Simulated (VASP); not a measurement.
# MgCdO (P-6m2) in VASP: a series of runs

MgCdO is run at these levels: PBE; tasks: relaxation of cell and atoms, single point.

Program: VASP 6.6.1. These are calculated values, not measurements. Logs are shortened: lines on timing, memory, paths and dates and some standing lists are left out, and cuts for length are marked.

## 1. The cell of the first run

Symmetry: P-6m2, No. 187, hexagonal system. The conventional cell has a = 3.779 Å, b = 3.779 Å, c = 3.700 Å, α = 90.00°, β = 90.00°, γ = 120.00°. Mg (site symmetry -6m2) has 6 Cd at 2.86 Å and 6 O at 2.86 Å and 8 Mg at 3.70 to 3.78 Å within 3.8 Å. Cd (site symmetry -6m2) has 3 O at 2.18 Å and 6 Mg at 2.86 Å within 2.9 Å. Within 2.9 Å of O (site symmetry -6m2) lie 3 Cd at 2.18 Å and 6 Mg at 2.86 Å.

## 2. Relaxation of cell and atoms, PBE

INCAR

```
ALGO     = Normal         # electronic algorithm
EDIFF    = 1E-6           # SCF threshold, eV
EDIFFG   = -0.04          # ionic threshold
ENCUT    = 600            # plane-wave cutoff, eV
GGA      = PE             # functional
IBRION   = 2              # ionic algorithm
ISIF     = 3              # what is computed and relaxed
ISMEAR   = 0              # smearing method
LASPH    = T              # aspherical terms in the spheres
LCHARG   = F              # write CHGCAR
LREAL    = F              # projectors in reciprocal space
LWAVE    = F              # write WAVECAR
NELM     = 100            # most SCF steps
NSW      = 90             # ionic steps
PREC     = Accurate       # precision mode
SIGMA    = 0.1            # smearing width, eV
```

KPOINTS

```
k-points
0
Gamma
  6 6 6
```

POSCAR

```
MgCdO
1.0
    3.7791498900      0.0000000000      0.0000000000
   -1.8895749400      3.2728398100      0.0000000000
    0.0000000000      0.0000000000      3.7004855400
Mg Cd O
1 1 1
Direct
    0.0000000000      0.0000000000      0.5000000000
    0.3333333300      0.6666666700      0.0000000000
    0.6666666700      0.3333333300      0.0000000000
```

Potentials or basis: VASP PAW PBE potentials, release 64 (Mg, Cd, O).

Run with:

```sh
$ cat potpaw_PBE.64/Mg/POTCAR potpaw_PBE.64/Cd/POTCAR potpaw_PBE.64/O/POTCAR > POTCAR
$ mpirun -np 1 vasp_std > vasp.out
```

OUTCAR:

```text
EDIFF = 1E-6
   EDIFFG = -0.04
   ENCUT = 600
   GGA = PE
   IBRION = 2
   ISIF = 3
   ISMEAR = 0
   LASPH = T
   LREAL = F
   NELM = 100
   NSW = 90
   PREC = Accurate

 ion  position               nearest neighbor table
   1  0.000  0.000  0.500-   2 2.86   2 2.86   2 2.86   2 2.86   2 2.86   2 2.86
   2  0.333  0.667  0.000-   3 2.18   3 2.18   3 2.18   1 2.86   1 2.86   1 2.86   1 2.86   1 2.86
                             1 2.86
   3  0.667  0.333  0.000-   2 2.18   2 2.18   2 2.18

  LATTYP: Found a hexagonal cell.
 ALAT       =     3.7791498900
 C/A-ratio  =     0.9791846441

  Lattice vectors:

 A1 = (   3.7791498900,   0.0000000000,   0.0000000000)
 A2 = (  -1.8895749400,   3.2728398100,   0.0000000000)
 A3 = (   0.0000000000,   0.0000000000,   3.7004855400)

Analysis of symmetry for initial positions (statically):
=====================================================================
 Subroutine PRICEL returns:
 Original cell was already a primitive cell.

 Routine SETGRP: Setting up the symmetry group for a
 hexagonal supercell.

 Subroutine GETGRP returns: Found 12 space group operations
 (whereof 12 operations were pure point group operations)
 out of a pool of 24 trial point group operations.

The static configuration has the point symmetry D_3h.

Analysis of symmetry for dynamics (positions and initial velocities):
=====================================================================
 Subroutine PRICEL returns:
 Original cell was already a primitive cell.

 Routine SETGRP: Setting up the symmetry group for a
 hexagonal supercell.

 Subroutine GETGRP returns: Found 12 space group operations
 (whereof 12 operations were pure point group operations)
 out of a pool of 24 trial point group operations.

The dynamic configuration has the point symmetry D_3h.

 Subroutine INISYM returns: Found 12 space group operations
 (whereof 12 operations are pure point group operations),
 and found     1 'primitive' translations

----------------------------------------------------------------------------------------

                                     Primitive cell

  volume of cell :      45.7696

  direct lattice vectors                    reciprocal lattice vectors
     3.779149890  0.000000000  0.000000000     0.264609774  0.152772524  0.000000000
    -1.889574940  3.272839810  0.000000000     0.000000000  0.305545049  0.000000000
     0.000000000  0.000000000  3.700485540     0.000000000  0.000000000  0.270234808

  length of vectors
     3.779149890  3.779149888  3.700485540     0.305545049  0.305545049  0.270234808

  position of ions in fractional coordinates (direct lattice)
     0.000000000  0.000000000  0.500000000
     0.333333330  0.666666670  0.000000000
     0.666666670  0.333333330  0.000000000

  ion indices of the primitive-cell ions
   primitive index   ion index
                 1           1
                 2           2
                 3           3

----------------------------------------------------------------------------------------

 KPOINTS: k-points

Automatic generation of k-mesh.
 Grid dimensions read from file:
 generate k-points for:    6    6    6

 Generating k-lattice:

  Cartesian coordinates                     Fractional coordinates (reciprocal lattice)
     0.044101629  0.025462087  0.000000000     0.166666667 -0.000000000  0.000000000
     0.000000000  0.050924175  0.000000000     0.000000000  0.166666667  0.000000000
     0.000000000  0.000000000  0.045039135     0.000000000  0.000000000  0.166666667

  Length of vectors
     0.050924175  0.050924175  0.045039135

  Shift w.r.t. Gamma in fractional coordinates (k-lattice)
     0.000000000  0.000000000  0.000000000

 Subroutine IBZKPT returns following result:
 ===========================================

 Found     28 irreducible k-points:

 Following reciprocal coordinates:
            Coordinates               Weight
  0.000000  0.000000  0.000000      1.000000
  0.166667  0.000000  0.000000      6.000000
  0.333333  0.000000  0.000000      6.000000
  0.500000  0.000000  0.000000      3.000000
  0.166667  0.166667  0.000000      6.000000
  0.333333  0.166667  0.000000     12.000000
[... 16 lines left out ...]
  0.166667  0.000000  0.500000      6.000000
  0.333333  0.000000  0.500000      6.000000
 [... further k-points ...]
   k-points           NKPTS =     28   k-points in BZ     NKDIM =     28   number of bands    NBANDS=     14
   number of dos      NEDOS =    301   number of ions     NIONS =      3
   total plane-waves  NPLWV =  27000
   dimension x,y,z NGX =    30 NGY =   30 NGZ =   30
   dimension x,y,z NGXF=    60 NGYF=   60 NGZF=   60
   ions per type =               1   1   1
   NGX,Y,Z   is equivalent  to a cutoff of  13.20, 13.20, 13.48 a.u.
   NGXF,Y,Z  is equivalent  to a cutoff of  26.39, 26.39, 26.96 a.u.
 SYSTEM =  unknown system
   PREC   = accura    normal or accurate (medium, high low for compatibility)
   ISTART =      0    job   : 0-new  1-cont  2-samecut
   ICHARG =      2    charge: 1-file 2-atom 10-const
   ISPIN  =      1    spin polarized calculation?
   LNONCOLLINEAR =      F non collinear calculations
   LSORBIT =      F    spin-orbit coupling
   LASPH  =      T    aspherical Exc in radial PAW
   ENCUT  =  600.0 eV  44.10 Ry    6.64 a.u.   7.55  7.55  7.39*2*pi/ulx,y,z
   NELM   =    100;   NELMIN=  2; NELMDL= -5     # of ELM steps
   EDIFF  = 0.1E-05   stopping-criterion for ELM
   LREAL  =      F    real-space projection
   EDIFFG = -.4E-01   stopping-criterion for IOM
   NSW    =     90    number of steps for IOM
   IBRION =      2    ionic relax: 0-MD 1-quasi-New 2-CG
   NFREE  =      1    steps in history (QN), initial steepest desc. (CG)
   ISIF   =      3    stress and relaxation
   ISYM   =      2    0-nonsym 1-usesym 2-fastsym
   POTIM  = 0.5000    time-step for ionic-motion
   TEBEG  =    0.0;   TEEND  =   0.0 temperature during run
   PSTRESS=    0.0 pullay stress
   NELECT =      20.0000    total number of electrons
   NUPDOWN=      -1.0000    fix difference up-down
   EMIN   =  10.00;   EMAX   =-10.00  energy-range for DOS
   EFERMI =   0.00;   METHOD = LEGACY
   ISMEAR =     0;   SIGMA  =   0.10  broadening in eV -4-tet -1-fermi 0-gaus
   EFERMI_NEDOS =   21; number of points for ismear=-14 and -15
   IALGO  =     38    algorithm
   IMIX   =      4    mixing-type and parameters
     AMIX     =   0.40;   BMIX     =  1.00
     AMIX_MAG =   1.60;   BMIX_MAG =  1.00
  volume/ion in A,a.u.               =      15.26       102.96
  Fermi-wavevector in a.u.,A,eV,Ry     =   1.242298  2.347602 20.997916  1.543303
  Thomas-Fermi vector in A             =   2.376658
   LORBIT       =      0    0 simple, 1 ext, 2 COOP (PROOUT), +10 PAW based schemes
   GGA     = PE    functional components
   LHFCALC =     F    Hartree Fock is set to
   AEXX    =    0.0000 exact exchange contribution
   IVDW    =     0    specifies the selected vdW correction
   LEPSILON=     F    determine dielectric tensor
   LRPA    =     F    only Hartree local field effects (RPA)
 conjugate gradient relaxation of ions
 non-spin polarized calculation
 Gauss-broadening in eV      SIGMA  =   0.10
  energy-cutoff  :      600.00
  volume of cell :       45.77
 maximum number of plane-waves:      1559
   NGX = 15   NGY = 15   NGZ = 15

--------------------------------------- Ionic step        1  -------------------------------------------

 number of electron      20.0000000 magnetization

 Free energy of the ion-electron system (eV)
  ---------------------------------------------------
  ext. energy  EPLUGINS =         0.00000000
  ---------------------------------------------------
  free energy    TOTEN  =        -8.24341437 eV

  energy without entropy =       -8.24284639  energy(sigma->0) =       -8.24313038

 E-fermi :   3.6801     XC(G=0): -10.4919

 val. band max:        3.5358303024   @ k =   0.1667   0.0000   0.5000
 cond. band min:       3.7357657252   @ k =   0.0000   0.0000   0.5000
 fundamental gap:      0.1999354228
 Fermi energy:         3.6800919631

 k-point     1 :       0.0000    0.0000    0.0000
  band No.  band energies     occupation
      1     -15.0020      2.00000
      2      -5.8657      2.00000
      3      -5.8657      2.00000
      4      -5.2804      2.00000
      5      -5.0179      2.00000
      6      -5.0179      2.00000
      7      -1.2931      2.00000
      8       0.1402      2.00000
      9       1.1094      2.00000
     10       1.1094      2.00000
     11       8.8446      0.00000
     12       8.9801      0.00000
     13       8.9801      0.00000
     14       9.1361      0.00000

 k-point     2 :       0.1667    0.0000    0.0000
  band No.  band energies     occupation
      1     -14.9392      2.00000
      2      -5.8545      2.00000
      3      -5.7220      2.00000
      4      -5.2396      2.00000
      5      -5.0915      2.00000
      6      -5.0279      2.00000
      7      -1.5057      2.00000
      8       0.3410      2.00000
      9       0.7050      2.00000
     10       1.2565      2.00000
[... 437 lines left out ...]
 POSITION                                       TOTAL-FORCE (eV/Angst)
 -----------------------------------------------------------------------------------
     -2.00788      3.47776      1.90618        -0.000000     -0.000000      0.000000
     -0.00000      2.31851      0.00000         0.000000     -0.000000      0.000000
      2.00788      1.15925      0.00000         0.000000      0.000000      0.000000
 -----------------------------------------------------------------------------------
    total drift:                               -0.000017      0.000010     -0.000000

  FREE ENERGIE OF THE ION-ELECTRON SYSTEM (eV)
  ---------------------------------------------------
  free  energy   TOTEN  =        -8.4054940376 eV

  energy  without entropy=       -8.4047312162  energy(sigma->0) =       -8.40511263

--------------------------------------- Ionic step        3  -------------------------------------------

 number of electron      19.9999994 magnetization

 Free energy of the ion-electron system (eV)
  ---------------------------------------------------
  ext. energy  EPLUGINS =         0.00000000
  ---------------------------------------------------
  free energy    TOTEN  =        -8.42691502 eV

  energy without entropy =       -8.42629040  energy(sigma->0) =       -8.42660271

 E-fermi :   2.8754     XC(G=0):  -9.9944

 val. band max:        2.7424098944   @ k =   0.1667   0.0000   0.5000
 cond. band min:       2.9188349025   @ k =   0.0000   0.0000   0.5000
 fundamental gap:      0.1764250080
 Fermi energy:         2.8753759071

 k-point     1 :       0.0000    0.0000    0.0000
  band No.  band energies     occupation
      1     -15.1242      2.00000
      2      -6.2269      2.00000
      3      -6.2269      2.00000
      4      -5.8756      2.00000
      5      -5.6827      2.00000
      6      -5.6827      2.00000
      7      -2.0812      2.00000
      8      -0.1130      2.00000
      9       0.3566      2.00000
     10       0.3566      2.00000
     11       7.6127      0.00000
     12       7.6127      0.00000
     13       8.0315      0.00000
     14       8.0607      0.00000

 k-point     2 :       0.1667    0.0000    0.0000
  band No.  band energies     occupation
      1     -15.0796      2.00000
      2      -6.2173      2.00000
      3      -6.1234      2.00000
      4      -5.8389      2.00000
      5      -5.7287      2.00000
      6      -5.6895      2.00000
      7      -2.2563      2.00000
      8       0.0342      2.00000
      9       0.0382      2.00000
     10       0.5193      2.00000
[... 400 lines left out ...]
 POSITION                                       TOTAL-FORCE (eV/Angst)
 -----------------------------------------------------------------------------------
      0.00000      0.00000      1.89060        -0.000000      0.000000      0.000000
     -0.00000      2.28047      0.00000         0.000000      0.000000      0.000000
      1.97494      1.14023      0.00000         0.000000     -0.000000      0.000000
 -----------------------------------------------------------------------------------
    total drift:                               -0.000017      0.000010     -0.000000

  FREE ENERGIE OF THE ION-ELECTRON SYSTEM (eV)
  ---------------------------------------------------
  free  energy   TOTEN  =        -8.4269150248 eV

  energy  without entropy=       -8.4262904016  energy(sigma->0) =       -8.42660271

 reached required accuracy - stopping structural energy minimisation
```

Wall time 26 s (1 thread of Intel Xeon 6975P-C (Granite Rapids), shared host); peak memory 0.18 GiB.

What came out:

```yaml
Free_energy: -8.4269 eV
Relaxed_volume: 17.03 Å³/atom
Relaxed_cell: a = 3.950 Å, b = 3.950 Å, c = 3.781 Å, α = 90.00°, β = 90.00°, γ = 120.00°
Space_group_after_relaxing_to_0.05_Å: P-6m2 (No. 187)
Energy_gained_by_relaxing: 61.2 meV/atom
Ionic_steps: 3
Pressure_after_relaxing: 0.1 GPa
Band_gap_on_the_k_mesh: zero (band 10 reaches 3.66 eV, above the bottom of band 11 at 2.74 eV)
```

Step by step:
| step | energy change (eV) | largest force (eV/Å) | pressure (GPa) | volume (Å³) |
| --- | --- | --- | --- | --- |
| 1 | 0.0000 | 0.0000 | 11.28 | 45.77 |
| 2 | -0.1621 | 0.0000 | -2.75 | 53.24 |
| 3 | -0.1835 | 0.0000 | 0.09 | 51.09 |

Final structure:
```cif
data_structure
_symmetry_space_group_name_H-M 'P 1'
_symmetry_Int_Tables_number 1
_cell_length_a 3.9499
_cell_length_b 3.9499
_cell_length_c 3.7812
_cell_angle_alpha 90.000
_cell_angle_beta 90.000
_cell_angle_gamma 120.000
_cell_volume 51.09
loop_
_atom_site_label
_atom_site_type_symbol
_atom_site_fract_x
_atom_site_fract_y
_atom_site_fract_z
_atom_site_occupancy
Mg1 Mg 0.00000 0.00000 0.50000 1
Cd1 Cd 0.33333 0.66667 0.00000 1
O1 O 0.66667 0.33333 0.00000 1
```

Levels at points of the mesh, in eV from the Fermi level:
```
           k point  band 7  band 8  band 9  band 10  band 11  band 12  band 13  band 14
(0.00, 0.00, 0.00)   -4.96   -2.99   -2.52    -2.52     4.74     4.74     5.16     5.19
(0.50, 0.00, 0.00)   -6.28   -3.76   -2.38    -1.18     0.79     5.00     5.26     5.49
(0.00, 0.00, 0.50)   -5.44   -2.41   -2.41    -2.21     0.04     7.08     7.08     7.67
(0.50, 0.00, 0.50)   -5.20   -3.54   -3.46    -1.05     1.56     2.48     2.96     5.85
```

## 3. Single point, PBE

This run uses another cell than the first one, of 17.55 Å³/atom, 1.151 times its volume.

INCAR

```
SYSTEM = MgCdO
PREC = Accurate
ENCUT = 520
EDIFF = 1E-6
ISMEAR = 0
SIGMA = 0.1
LREAL = .FALSE.
LASPH = .TRUE.
NELM = 80
ALGO = Normal
ISIF = 2
LWAVE = .FALSE.
LCHARG = .TRUE.
GGA = PE
LELF = .TRUE.
LVHAR = .TRUE.
NBANDS = 17
```

KPOINTS

```
regular mesh
0
G
  12 12 12
  0 0 0
```

POSCAR

```
MgCdO
1.0
    3.8839077304      0.0000000000      0.0000000000
   -1.9419538652      3.3635627605      0.0000000000
    0.0000000000      0.0000000000      4.0313534569
Mg Cd O
1 1 1
Direct
    0.0000000000      0.0000000000      0.5000000000
    0.3333333333      0.6666666667      0.0000000000
    0.6666666667      0.3333333333      0.0000000000
```

Potentials or basis: VASP PAW PBE potentials, release 64 (Mg, Cd, O).

Run with:

```sh
$ cat potpaw_PBE.64/Mg/POTCAR potpaw_PBE.64/Cd/POTCAR potpaw_PBE.64/O/POTCAR > POTCAR
$ mpirun -np 1 vasp_std > vasp.out
```

Wall time 49 s (1 thread of Intel Xeon 6975P-C (Granite Rapids), shared host); peak memory 0.27 GiB.

The run converged. Its results:

| Item | Value |
| --- | --- |
| Free energy | -8.4102 eV |
| Pressure | 0.5 GPa |
| Band gap on the k mesh | zero (band 10 reaches 3.65 eV, above the bottom of band 11 at 2.35 eV) |

Stress tensor (GPa, compression positive):
```
0.71 0.00 0.00
0.00 0.71 0.00
0.00 0.00 0.00
```

Levels at points of the mesh, in eV from the Fermi level:
| k point | band 6 | band 7 | band 8 | band 9 | band 10 | band 11 | band 12 | band 13 | band 14 | band 15 |
| --- | --- | --- | --- | --- | --- | --- | --- | --- | --- | --- |
| (0.00, 0.00, 0.00) | -8.64 | -4.92 | -3.46 | -2.53 | -2.53 | 4.19 | 4.20 | 5.19 | 5.19 | 7.91 |
| (0.50, 0.00, 0.00) | -8.53 | -6.30 | -3.83 | -2.68 | -1.10 | 0.63 | 4.44 | 4.90 | 5.09 | 7.81 |
| (0.00, 0.00, 0.50) | -8.44 | -5.67 | -2.46 | -2.46 | -2.37 | -0.30 | 7.29 | 7.29 | 7.71 | 7.71 |
| (0.50, 0.00, 0.50) | -8.47 | -5.47 | -3.69 | -3.55 | -1.22 | 1.54 | 2.04 | 2.95 | 5.70 | 7.44 |

(Part 1 of 3 ends here.)

The «fundamental gap» in VASP's log is the distance between the sampled levels on either side of the Fermi energy, which even a metal has on a finite mesh.
